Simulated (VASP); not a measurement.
# A VASP study of YTiO3 (r2SCAN): structure first, properties next

What structure and properties does r2SCAN give YTiO3, and how near are they to the measured ones? The steps: full relaxation (r2SCAN), second relaxation, single point with fields (r2SCAN), bands along the symmetry lines (r2SCAN), total and projected DOS (r2SCAN), independent-particle dielectric function (r2SCAN) and bands along the symmetry lines (TB-mBJ). The start is a cell from a database of measured crystal structures.

Method: r2SCAN, no spin polarisation; plane waves and PAW (Y_sv, Ti_sv, O), in the first sound run; inputs show where later runs differ, in VASP 6.6.1.

**Measured values to reproduce.**

For YTiO3, orthorhombic perovskite (GdFeO3-type) (single crystal, ferromagnetic phase, 20 K), “Spin resolved electron density study of YTiO3 in its ferromagnetic phase: signature of orbital ordering” (2019, pmc:6760435) gives, by synchrotron single-crystal X-ray diffraction: lattice constant a (a, Pnma setting) 5.69 ± 0.0001 Å; lattice constant b (b, Pnma setting) 7.583 ± 0.002 Å; lattice constant c (c, Pnma setting) 5.318 ± 0.001 Å.

Report form: the programs' logs are mostly left out.

## 1. Set-up

Before any relaxation, the start is as follows. The structure is orthorhombic, space group Pnma (No. 62). The conventional cell has a = 5.690 Å, b = 7.613 Å, c = 5.338 Å, α = 90.00°, β = 90.00°, γ = 90.00°. Nearest to Y lie 8 O at 2.24 to 2.69 Å. Nearest to Ti lie 6 O at 2.02 to 2.08 Å. Nearest to O lie 2 Ti at 2.02 Å and 2 Y at 2.24 to 2.31 Å. Nearest to O lie 2 Ti at 2.03 to 2.08 Å and 3 Y at 2.28 to 2.69 Å. Farther neighbours and most contacts between anions are not listed.

## 2. Full relaxation (r2SCAN)

Properties are meant for the cell that this level of theory prefers, so cell and atoms are relaxed first (ISIF = 3) until forces and stress are small; EDIFFG sets the threshold. r2SCAN adds the kinetic-energy density, costs more than a GGA and is run with LASPH.

Contents of INCAR:

```
SYSTEM = YTiO3
PREC = Accurate
ENCUT = 520
EDIFF = 1E-06
NELM = 100
ISMEAR = 0
SIGMA = 0.05
LREAL = .FALSE.
ALGO = Normal
METAGGA = R2SCAN
LASPH = .TRUE.
NBANDS = 102
LORBIT = 11
LWAVE = .FALSE.
LCHARG = .FALSE.
KPAR = 4
NCORE = 2
IBRION = 2
NSW = 60
ISIF = 3
EDIFFG = -0.01
```

Contents of POSCAR:

```
YTiO3
1.0
    5.6901000000      0.0000000000      0.0000000000
    0.0000000000      7.6130000000      0.0000000000
    0.0000000000      0.0000000000      5.3381000000
Y Ti O
4 4 12
Direct
    0.0733900000      0.2500000000      0.9789500000
    0.4266100000      0.7500000000      0.4789500000
    0.5733900000      0.2500000000      0.5210500000
    0.9266100000      0.7500000000      0.0210500000
    0.5000000000      0.0000000000      0.0000000000
    0.0000000000      0.0000000000      0.5000000000
    0.0000000000      0.5000000000      0.5000000000
    0.5000000000      0.5000000000      0.0000000000
    0.4573600000      0.2500000000      0.1209000000
    0.0426400000      0.7500000000      0.6209000000
    0.9573600000      0.2500000000      0.3791000000
    0.5426400000      0.7500000000      0.8791000000
    0.3094200000      0.0582400000      0.6903100000
    0.1905800000      0.9417600000      0.1903100000
    0.8094200000      0.4417600000      0.8096900000
    0.6905800000      0.5582400000      0.3096900000
    0.6905800000      0.9417600000      0.3096900000
    0.8094200000      0.0582400000      0.8096900000
    0.1905800000      0.5582400000      0.1903100000
    0.3094200000      0.4417600000      0.6903100000
```

Contents of KPOINTS:

```
Automatic mesh
0
Gamma
4 3 4
0 0 0
```

PAW data sets: Y_sv, Ti_sv and O (PBE family, release 64).

Command:

```bash
> mpirun -np 8 vasp_std
```

The job ended after 34 min (8 MPI ranks of AMD EPYC 7R43, shared host; peak memory 2.7 GiB).

This run has no spin polarisation, although Ti can carry a moment. The k-mesh is coarse for a metal. The PAW data sets were made with PBE, which is usual practice but a small mismatch for other functionals. The run keeps the 8 symmetry operations of its start, so it cannot find a distortion of lower symmetry.

The steps of the relaxation:

```csv
step,energy less that of the first step (eV),largest force (eV/Å),pressure (GPa),volume (Å³)
1,0.0000,0.4498,-1.70,231.24
2,-0.0879,0.2511,1.77,227.15
3,-0.0881,0.2488,1.94,226.96
4,-0.1243,0.1419,-0.45,229.45
5,-0.1250,0.1482,-0.17,229.14
6,-0.1335,0.0918,-0.12,229.05
7,-0.1357,0.0528,-0.08,228.96
8,-0.1378,0.0163,0.16,228.72
9,-0.1379,0.0258,0.26,228.62
10,-0.1383,0.0373,-0.32,229.27
11,-0.1385,0.0332,-0.10,229.03
12,-0.1389,0.0189,-0.03,228.96
13,-0.1390,0.0091,0.02,228.91
```

```csv
"conventional cell, symmetrised",before,after,change
a (Å),5.690,5.634,-1.0 %
b (Å),7.613,7.643,+0.4 %
c (Å),5.338,5.316,-0.4 %
volume (Å³/atom),11.56,11.45,-1.0 %
```

The atoms that moved most (Å, as changes of fractional coordinates times the final cell):

```csv
atom,dx,dy,dz,length
O11,0.030,0.000,0.053,0.061
O9,0.030,0.000,-0.053,0.061
O12,-0.030,0.000,0.053,0.061
O10,-0.030,0.000,-0.053,0.061
O15,-0.040,0.011,0.003,0.041
O18,-0.040,-0.011,0.003,0.041
O17,0.040,0.011,0.003,0.041
O16,0.040,-0.011,0.003,0.041
```

The relaxed structure:

```xyz
20
Lattice="5.6337 0.0000 0.0000 0.0000 7.6435 0.0000 0.0000 0.0000 5.3159" Properties=species:S:1:pos:R:3 pbc="T T T"
Y     0.4113    1.9109    5.2176
Y     2.4055    5.7326    2.5597
Y     3.2282    1.9109    2.7562
Y     5.2224    5.7326    0.0983
Ti    2.8169    0.0000    0.0000
Ti    0.0000    0.0000    2.6580
Ti    0.0000    3.8217    2.6580
Ti    2.8169    3.8217    0.0000
O     2.6067    1.9109    0.5901
O     0.2101    5.7326    3.2481
O     5.4236    1.9109    2.0678
O     3.0270    5.7326    4.7258
O     1.7035    0.4340    3.6669
O     1.1134    7.2094    1.0089
O     4.5204    3.3877    4.3070
O     3.9302    4.2558    1.6490
O     3.9302    7.2094    1.6490
O     4.5204    0.4340    4.3070
O     1.1134    4.2558    1.0089
O     1.7035    3.3877    3.6669
```

This step gave:

```
electrons                       : 164
bands                           : 102
irreducible k-points            : 18
symmetry operations             : 8
free energy (TOTEN)             : -274.8618 eV
energy at zero smearing         : -274.8520 eV
Fermi energy                    : 8.181 eV
pressure                        : 0.02461 GPa
metallic                        : yes
SCF cycles over all ionic steps : 116
```

It ends with a largest force of 0.009 eV/Å and a pressure of 0.02 GPa. The volume lies -1.0 % from that of the database's start, which holds the thermal and zero-point expansion of its experiment.

## 3. Second relaxation

A relaxation keeps the plane waves of the cell it began with, so it is repeated from the new cell, on a basis made for it.

INCAR is that of step 2.

Contents of POSCAR:

```
YTiO3
1.0
    5.6337214757      0.0000000000      0.0000000000
    0.0000000000      7.6434517060      0.0000000000
    0.0000000000      0.0000000000      5.3159204642
Y Ti O
4 4 12
Direct
    0.0730113874      0.2500000000      0.9815133685
    0.4269886126      0.7500000000      0.4815133685
    0.5730113874      0.2500000000      0.5184866315
    0.9269886126      0.7500000000      0.0184866315
    0.5000000000      0.0000000000      0.0000000000
    0.0000000000      0.0000000000      0.5000000000
    0.0000000000      0.5000000000      0.5000000000
    0.5000000000      0.5000000000      0.0000000000
    0.4627034901      0.2500000000      0.1110101129
    0.0372965099      0.7500000000      0.6110101129
    0.9627034901      0.2500000000      0.3889898871
    0.5372965099      0.7500000000      0.8889898871
    0.3023760713      0.0567837954      0.6897935738
    0.1976239287      0.9432162046      0.1897935738
    0.8023760713      0.4432162046      0.8102064262
    0.6976239287      0.5567837954      0.3102064262
    0.6976239287      0.9432162046      0.3102064262
    0.8023760713      0.0567837954      0.8102064262
    0.1976239287      0.5567837954      0.1897935738
    0.3023760713      0.4432162046      0.6897935738
```

KPOINTS is that of step 2.

Command:

```bash
> mpirun -np 8 vasp_std
```

It took 3.9 min on 8 MPI ranks; peak memory 2.5 GiB; 31 min of CPU time.

Little changed from the start: no atom moved by 0.005 Å and no cell edge by 0.1 %.

This step gave:

| Property | Result |
| --- | --- |
| free energy (TOTEN) | -274.8581 eV |
| energy at zero smearing | -274.8484 eV |
| pressure | 0.02092 GPa |
| SCF cycles over all ionic steps | 17 |

It ends with a largest force of 0.009 eV/Å and a pressure of 0.02 GPa. The volume moved by under 0.01 %: the run met its threshold at the first step.

## 4. Single point with fields (r2SCAN)

The relaxed cell gets a fresh self-consistent run, on a basis set for its own volume, to fix the density and to check the remaining stress.

INCAR, as its differences from that of step 3:

```diff
@@ -14,8 +14,6 @@
 LWAVE = .FALSE.
-LCHARG = .FALSE.
-KPAR = 4
+LCHARG = .TRUE.
 NCORE = 2
-IBRION = 2
-NSW = 60
-ISIF = 3
-EDIFFG = -0.01
+ISIF = 2
+LELF = .TRUE.
+LVHAR = .TRUE.
```

POSCAR is that of step 3.

KPOINTS is that of step 3.

Command:

```bash
> mpirun -np 8 vasp_std
```

Wall time 4.2 min (8 MPI ranks); peak memory 1.5 GiB; 32 min of CPU time.

This step gave:

| Property | Result |
| --- | --- |
| SCF cycles | 17 |
| bands | 104 |
| pressure | 0.02017 GPa |

Valence electrons inside each PAW sphere by angular momentum. Sphere charges, by row:

```csv
atom,s (e),p (e),d (e),f (e),tot (e)
Y1,2.153,6.418,0.926,0.132,9.629
Y2,2.153,6.418,0.926,0.132,9.629
Y3,2.153,6.418,0.926,0.132,9.629
Y4,2.153,6.418,0.926,0.132,9.629
Ti5,2.183,6.229,1.858,0,10.27
Ti6,2.183,6.229,1.858,0,10.27
Ti7,2.183,6.229,1.858,0,10.27
Ti8,2.183,6.229,1.858,0,10.27
O9,1.566,3.551,0,0,5.117
O10,1.566,3.551,0,0,5.117
O11,1.566,3.551,0,0,5.117
O12,1.566,3.551,0,0,5.117
O13,1.562,3.525,0,0,5.087
O14,1.562,3.525,0,0,5.087
O15,1.562,3.525,0,0,5.087
O16,1.562,3.525,0,0,5.087
O17,1.562,3.525,0,0,5.087
O18,1.562,3.525,0,0,5.087
O19,1.562,3.525,0,0,5.087
O20,1.562,3.525,0,0,5.087
```

Valence density in the ac plane at fractional y = 0.250, with atoms of Y and O within 0.2 Å of it. It is the smooth field of the valence electrons, not physical close to the nuclei.

Ten even steps from '_' (0.0 e/Å³) to '@' (6.7 e/Å³), each cell a mean:
```
++**++::______________________::
--==--..______________________..
......__________________________
________________________________
________________......__________
______________..--==--..________
______________::++**++::________
--..__________::++**++::____::==
##::__________..------..__..++@@
**::____________....______..==@@
::__________________________..--
____________::--::..____________
....______..++@@**::____________
--==--..__..++@@##::__________..
++**++::____::==--..__________::
```
Columns run along a (5.6 Å), rows up along c (5.3 Å). Atoms in or near the plane, at fractional coordinates: Y at (0.07, 0.98), Y at (0.57, 0.52), O at (0.46, 0.11), O at (0.96, 0.39).

ELF in the ac plane at fractional y = 0.250, with atoms of Y and O within 0.2 Å of it. It is the smooth field of the valence electrons, not physical close to the nuclei.

Values, 15 rows by 16 columns, each cell a mean:
```
0.67 0.61 0.67 0.61 0.21 0.20 0.55 0.68 0.65 0.45 0.13 0.03 0.03 0.05 0.31 0.68
0.70 0.73 0.71 0.51 0.12 0.05 0.15 0.24 0.24 0.12 0.04 0.03 0.05 0.05 0.15 0.52
0.51 0.62 0.50 0.21 0.04 0.04 0.04 0.04 0.04 0.03 0.03 0.04 0.06 0.05 0.06 0.21
0.11 0.16 0.10 0.04 0.05 0.05 0.04 0.04 0.11 0.17 0.11 0.05 0.05 0.05 0.04 0.04
0.03 0.03 0.03 0.04 0.06 0.05 0.05 0.22 0.52 0.64 0.54 0.21 0.04 0.04 0.04 0.04
0.27 0.13 0.04 0.03 0.04 0.04 0.17 0.54 0.70 0.72 0.72 0.53 0.13 0.06 0.16 0.28
0.68 0.47 0.15 0.03 0.03 0.04 0.34 0.68 0.67 0.61 0.67 0.61 0.21 0.23 0.57 0.70
0.80 0.73 0.40 0.08 0.02 0.04 0.38 0.71 0.69 0.62 0.68 0.59 0.22 0.49 0.79 0.78
0.69 0.80 0.57 0.17 0.02 0.02 0.21 0.54 0.66 0.68 0.68 0.44 0.22 0.67 0.77 0.52
0.72 0.80 0.57 0.16 0.03 0.07 0.10 0.18 0.33 0.42 0.39 0.15 0.25 0.73 0.78 0.58
0.80 0.65 0.32 0.07 0.09 0.40 0.57 0.54 0.40 0.22 0.08 0.04 0.22 0.64 0.80 0.82
0.36 0.21 0.10 0.05 0.21 0.67 0.81 0.81 0.79 0.68 0.35 0.07 0.10 0.36 0.51 0.48
0.36 0.43 0.39 0.18 0.22 0.75 0.78 0.58 0.71 0.80 0.58 0.14 0.04 0.08 0.12 0.21
0.67 0.68 0.67 0.46 0.20 0.70 0.76 0.54 0.68 0.80 0.58 0.15 0.02 0.03 0.20 0.55
0.69 0.62 0.67 0.59 0.21 0.50 0.79 0.79 0.81 0.74 0.40 0.07 0.02 0.05 0.38 0.72
```
Columns run along a (5.6 Å), rows up along c (5.3 Å). Atoms in or near the plane, at fractional coordinates: Y at (0.07, 0.98), Y at (0.57, 0.52), O at (0.46, 0.11), O at (0.96, 0.39).

Electrostatic potential energy in the ac plane at fractional y = 0.250, with atoms of Y and O within 0.2 Å of it. With pseudopotentials it is smooth inside the atoms' cores, unlike the true potential.

Values in eV, 15 rows by 16 columns, each cell a mean:
```
-25 -27 -24 -19 -11  -3  -1  -1   0   1   1   1   0  -4 -12 -19
-21 -22 -20 -15  -8  -2   0   0   0   0   1   1   0  -2  -9 -16
-15 -16 -14 -10  -4  -1  -1  -1  -2  -2  -2   0   0  -1  -5 -10
 -7  -8  -6  -4  -1   0  -2  -5  -7  -8  -7  -4  -1  -1  -2  -4
 -2  -2  -1   0   0  -1  -5 -11 -15 -16 -14 -10  -4  -1  -1  -1
  0   0   1   1   0  -2  -9 -16 -21 -23 -21 -16  -9  -3   0   0
 -1   1   1   1   0  -4 -12 -19 -25 -27 -25 -18 -11  -4  -2  -2
-23  -3   1   1   0  -4 -12 -19 -25 -27 -24 -18 -10  -5 -15 -32
-48 -12   1   1   0  -3  -9 -16 -20 -22 -20 -15  -8  -7 -38 -50
-47 -11   0   1   0  -1  -4 -10 -14 -15 -14  -9  -4  -5 -36 -50
-15  -3  -1   0   0   0  -2  -4  -6  -6  -5  -3  -1  -1  -8 -23
 -7  -7  -6  -3  -1  -1 -11 -26 -19  -4  -1   0   0   0  -2  -5
-14 -15 -14  -9  -4  -4 -36 -50 -45 -12   0   1   0  -1  -5 -10
-21 -22 -20 -15  -8  -6 -39 -50 -46 -13   1   1   0  -3  -9 -16
-25 -27 -24 -18 -11  -4 -15 -31 -22  -3   1   1   0  -4 -12 -19
```
Columns run along a (5.6 Å; values clipped at the 3rd and 97th percentile), rows up along c (5.3 Å). Atoms in or near the plane, at fractional coordinates: Y at (0.07, 0.98), Y at (0.57, 0.52), O at (0.46, 0.11), O at (0.96, 0.39).

In this run the pressure is 0.02 GPa, small enough to go on.

## 5. Bands along the symmetry lines (r2SCAN)

Levels along the symmetry lines show where the bands peak and cross; KPOINTS_OPT computes them in the converged potential.

Contents of INCAR:

```
SYSTEM = YTiO3
PREC = Accurate
ENCUT = 520
EDIFF = 1E-06
NELM = 100
ISMEAR = 0
SIGMA = 0.05
LREAL = .FALSE.
ALGO = Normal
METAGGA = R2SCAN
LASPH = .TRUE.
NBANDS = 126
LORBIT = 11
LWAVE = .FALSE.
LCHARG = .FALSE.
KPAR = 4
NCORE = 2
```

POSCAR is that of step 4.

KPOINTS is that of step 4.

Contents of KPOINTS_OPT:

```
Line mode
12
Line-mode
Reciprocal
  0.00000000   0.00000000   0.00000000 GAMMA
  0.00000000   0.00000000   0.50000000 X

  0.00000000   0.00000000   0.50000000 X
  0.50000000   0.00000000   0.50000000 S

  0.50000000   0.00000000   0.50000000 S
  0.50000000   0.00000000   0.00000000 Y

  0.50000000   0.00000000   0.00000000 Y
  0.00000000   0.00000000   0.00000000 GAMMA

  0.00000000   0.00000000   0.00000000 GAMMA
  0.00000000   0.50000000   0.00000000 Z

  0.00000000   0.50000000   0.00000000 Z
  0.00000000   0.50000000   0.50000000 U

  0.00000000   0.50000000   0.50000000 U
  0.50000000   0.50000000   0.50000000 R

  0.50000000   0.50000000   0.50000000 R
  0.50000000   0.50000000   0.00000000 T

  0.50000000   0.50000000   0.00000000 T
  0.00000000   0.50000000   0.00000000 Z

  0.50000000   0.00000000   0.00000000 Y
  0.50000000   0.50000000   0.00000000 T

  0.00000000   0.50000000   0.50000000 U
  0.00000000   0.00000000   0.50000000 X

  0.50000000   0.00000000   0.50000000 S
  0.50000000   0.50000000   0.50000000 R
```

Command:

```bash
> mpirun -np 8 vasp_std
```

Wall time 29 min (8 MPI ranks); peak memory 4.6 GiB; 3.8 h of CPU time.

This step gave:

```yaml
scf_cycles: 16
bands: 126
pressure: 0.02634 GPa
```

The electronic bands at the labelled points (eV, zero at the Fermi level; # counts the bands kept):

```csv
point,#35,#36,#37,#38,#39,#40,#41,#42
Γ,-4.65,-4.54,-0.62,-0.44,-0.41,-0.04,0.17,0.55
0.45 of the way,-4.81,-4.66,-0.47,-0.31,-0.22,0.11,0.28,0.51
X,-4.92,-4.92,0.00,0.00,0.07,0.07,0.35,0.35
0.55 of the way,-4.95,-4.95,-0.24,-0.24,0.06,0.06,0.43,0.43
S,-4.88,-4.88,-0.39,-0.39,0.04,0.04,0.45,0.45
0.45 of the way,-4.94,-4.94,-0.29,-0.29,0.13,0.13,0.46,0.46
Y,-4.86,-4.86,-0.01,-0.01,0.28,0.28,0.33,0.33
0.55 of the way,-4.82,-4.64,-0.42,-0.24,-0.14,0.14,0.26,0.45
Γ,-4.65,-4.54,-0.62,-0.44,-0.41,-0.04,0.17,0.55
0.55 of the way,-4.73,-4.72,-0.47,-0.38,-0.25,-0.02,0.16,0.49
Z,-4.78,-4.78,-0.34,-0.34,0.02,0.02,0.15,0.15
0.55 of the way,-4.89,-4.89,-0.20,-0.20,0.21,0.21,0.37,0.37
U,-4.95,-4.95,0.01,0.01,0.28,0.28,0.46,0.46
0.45 of the way,-4.98,-4.98,0.02,0.02,0.12,0.12,0.55,0.55
R,-5.06,-5.06,-0.03,-0.03,-0.03,-0.03,0.61,0.61
0.45 of the way,-5.02,-5.02,0.05,0.05,0.05,0.05,0.64,0.64
T,-4.94,-4.94,0.30,0.30,0.30,0.30,0.55,0.55
0.45 of the way,-4.88,-4.88,0.01,0.01,0.19,0.19,0.25,0.25
Z,-4.78,-4.78,-0.34,-0.34,0.02,0.02,0.15,0.15
jump to Y,-4.86,-4.86,-0.01,-0.01,0.28,0.28,0.33,0.33
0.55 of the way,-4.88,-4.88,0.09,0.09,0.34,0.34,0.43,0.43
T,-4.94,-4.94,0.30,0.30,0.30,0.30,0.55,0.55
jump to U,-4.95,-4.95,0.01,0.01,0.28,0.28,0.46,0.46
0.45 of the way,-4.92,-4.92,0.01,0.01,0.16,0.16,0.45,0.45
X,-4.92,-4.92,0.00,0.00,0.07,0.07,0.35,0.35
jump to S,-4.88,-4.88,-0.39,-0.39,0.04,0.04,0.45,0.45
```

Of the projections kept (Y, Ti, O), the largest for each band there; the rest of the weight can lie on other orbitals:

```csv
point,#35,#36,#37,#38,#39,#40,#41,#42
Γ,O 0.91,O 0.94,Ti 0.88,Ti 0.91,Ti 0.91,Ti 0.97,Ti 0.81,Ti 0.89
X,O 0.89,O 0.89,Ti 0.79,Ti 0.79,Ti 0.74,Ti 0.74,Ti 0.90,Ti 0.90
S,O 0.92,O 0.92,Ti 0.93,Ti 0.93,Ti 0.73,Ti 0.73,Ti 0.86,Ti 0.86
Y,O 0.87,O 0.87,Ti 0.81,Ti 0.81,Ti 0.86,Ti 0.86,Ti 0.75,Ti 0.75
Γ,O 0.91,O 0.94,Ti 0.88,Ti 0.91,Ti 0.91,Ti 0.97,Ti 0.81,Ti 0.89
Z,O 0.91,O 0.91,Ti 0.92,Ti 0.92,Ti 0.83,Ti 0.83,Ti 0.83,Ti 0.83
```

There is no gap at this level.

Of the bands kept, 4 cross the Fermi level on this path.

## 6. Total and projected DOS (r2SCAN)

A density of states needs more k-points than a total energy; ISMEAR = -5 takes tetrahedra, and LORBIT projects the states on the PAW spheres. The mesh is finer than in the run before.

INCAR, as its differences from that of step 5:

```diff
@@ -5,3 +5,3 @@
 NELM = 100
-ISMEAR = 0
+ISMEAR = -5
 SIGMA = 0.05
@@ -15,3 +15,3 @@
 LCHARG = .FALSE.
-KPAR = 4
-NCORE = 2
+KPAR = 8
+NEDOS = 2001
```

POSCAR is that of step 5.

Contents of KPOINTS:

```
Automatic mesh
0
Gamma
5 4 6
0 0 0
```

Command:

```bash
> mpirun -np 8 vasp_std
```

Elapsed: 12 min, on 8 MPI ranks; peak memory 6.6 GiB.

With tetrahedra the forces and stress of a metal are not exact derivatives of the energy.

Numbers from this step:

* SCF cycles: 17
* irreducible k-points: 36
* free energy (TOTEN): -274.8567 eV
* Fermi energy: 8.176 eV
* pressure: -0.01291 GPa
* DOS at the Fermi level: 10.44 states/eV/cell

The density of states has structure finer than the step of the table below, so its rows give means over 0.5 eV, whole bins alone (the curve runs from -12.0 to 0.762 eV). Peaks (eV: height): total -8.15: 28.3, -7.29: 28.9, -5.02: 30.0, 0.68: 27.7; Ti d -7.60: 3.05, 0.14: 13.3, 0.45: 15.8, 0.68: 21.0; O p -7.29: 15.5, -6.97: 14.9, -5.26: 17.3, -5.02: 20.8; Y d -8.15: 1.29, -7.29: 1.27, -6.97: 1.55, 0.06: 1.34; Y p -7.68: 0.925, -7.29: 0.941, -5.26: 0.903, -5.02: 1.02.

States under -12.0 eV and over 0.8 eV are left out. The density of states by energy, zero at the Fermi level; means over each step; 7 of 9 lines; values in states/eV/cell:

```csv
energy (eV),total,Ti d,O p,Y d,Y p,Ti p,O s
-9.0,5.0e-4,3.9e-5,2.2e-4,1.8e-5,4.6e-6,0,0
-8.5,6.68,0.440,3.20,0.328,0.0897,0.0573,0.0148
-8.0,17.0,1.21,8.44,0.792,0.412,0.207,0.0503
-7.5,20.9,2.25,10.9,0.861,0.735,0.369,0.0428
-7.0,22.6,1.86,12.5,1.23,0.681,0.575,0.0438
-6.5,17.4,1.16,10.0,0.948,0.474,0.288,0.0478
-6.0,16.4,0.647,10.1,0.842,0.396,0.236,0.0530
-5.5,20.7,0.504,13.6,0.864,0.590,0.247,0.0399
-5.0,21.3,0.360,14.8,0.479,0.730,0.251,0.0261
-4.5,0.890,0.00994,0.646,0.0132,0.0253,0.0109,7.4e-4
-4.0,0,0,0,0,0,0,0
-3.5,0,0,0,0,0,0,0
-3.0,0,0,0,0,0,0,0
-2.5,0,0,0,0,0,0,0
-2.0,0,0,0,0,0,0,0
-1.5,0,0,0,0,0,0,0
-1.0,0,0,0,0,0,0,0
-0.5,2.38,1.74,0.106,0.128,0.0100,0.00193,0.00370
0.0,13.7,9.62,0.939,0.967,0.0913,0.0202,0.0284
0.5,14.5,10.8,1.15,0.678,0.0689,0.0266,0.0301
```

The finer mesh and the other smearing move the Fermi level by -0.00 eV from the 4×3×4 run, a small shift, which tests the Fermi level alone. Of the states within 0.3 eV of the Fermi level, the largest shares in the PAW spheres are Ti d 70 %, Y d 7 % and O p 7 %. The rest lies in smaller channels or between the spheres.

## Going back: an open shell run without spin

The ground-state single point of YTiO3 at r2SCAN, like the other runs here, doesn't set ISPIN = 2, so both spins are forced to be alike. But each Ti is trivalent here and keeps one d electron. Without moments those electrons fill bands in part here, and the cell comes out metallic. VASP doesn't warn of that.

Below, "first run" is the ground-state single point of YTiO3 at r2SCAN. The reruns are single points on the same cell, with spin, from two arrangements of starting moments. Changes from the first run's INCAR to the last run's:

```diff
-NELM = 100
+NELM = 400
-NBANDS = 102
+NBANDS = 112
-LELF = .TRUE.
+ISPIN = 2
+LMAXMIX = 4
+MAGMOM = 0 0 0 0 1 1 1 1 0 0 0 0 0 0 0 0 0 0 0 0
```

Started by `mpirun -np 8 vasp_std`, the last run ends with:

```text
DAV:  17    -0.275585469433E+03   -0.45737E-05   -0.77917E-06  7880   0.869E-03    0.116E-02
DAV:  18    -0.275585471104E+03   -0.16709E-05   -0.56375E-06  8208   0.896E-03    0.622E-03
DAV:  19    -0.275585471175E+03   -0.71763E-07   -0.16429E-06  6600   0.494E-03
   1 F= -.27558547E+03 E0= -.27558395E+03  d E =-.304936E-02  mag=     4.0000
```

The runs side by side:

| run | ISPIN | energy less the first run's (meV/Ti) | largest moment on Ti (μB) | gap (eV) | wall time |
| --- | --- | --- | --- | --- | --- |
| first run | 1 | 0 | 0.00 | none | 4.2 min on 8 ranks |
| the same again | 1 | 0 | 0.00 | none | 3.4 min on 8 ranks |
| antiparallel start | 2 | -135 | 0.64 | 0.26 | 7.7 min on 8 ranks |
| parallel start | 2 | -184 | 0.82 | none | 12 min on 8 ranks |

The first run was on 8 MPI ranks of AMD EPYC 7R43 (Zen 3), shared host. The later ones used another build of VASP 6.6.1, on AMD EPYC (Zen 3 and Zen 4) in virtual machines on shared hosts, so their times compare only roughly.

With moments the cell lies 184 meV lower for each Ti, so the first run's state isn't the ground state at this level. The lowest state still has no gap, as is common for a semilocal functional, which spreads d electrons too much. So both starts were also run with a picked Hubbard U of 3 eV on Ti 3d (29 min on 8 ranks, 2 runs). The parallel start then ends lowest, with 0.87 μB on Ti and a gap of 1.76 eV. So the metal above is a result of this level without spin or U, and no sure property of the material. Only these two arrangements were tried, and the structure wasn't relaxed with spin. All other results above describe the state without moments.

(Continued in part 2 of 2.)

[Lines on the potential files, build, host, timing and source positions are cut from VASP's logs without a mark.]

[Logs are printed without paths, hosts, clocks, repeated set-up lines and the standing remarks that a program may print on its own settings, such as how far it seeks lower states.]

[Hosts, paths, dates, database ids (printed as entryN), source tags and the programs' standing remarks are cut or masked in the printed files.]

[In band tables of VASP the shares of atoms and orbitals are scaled to a sum of 1 inside the atoms' spheres.]
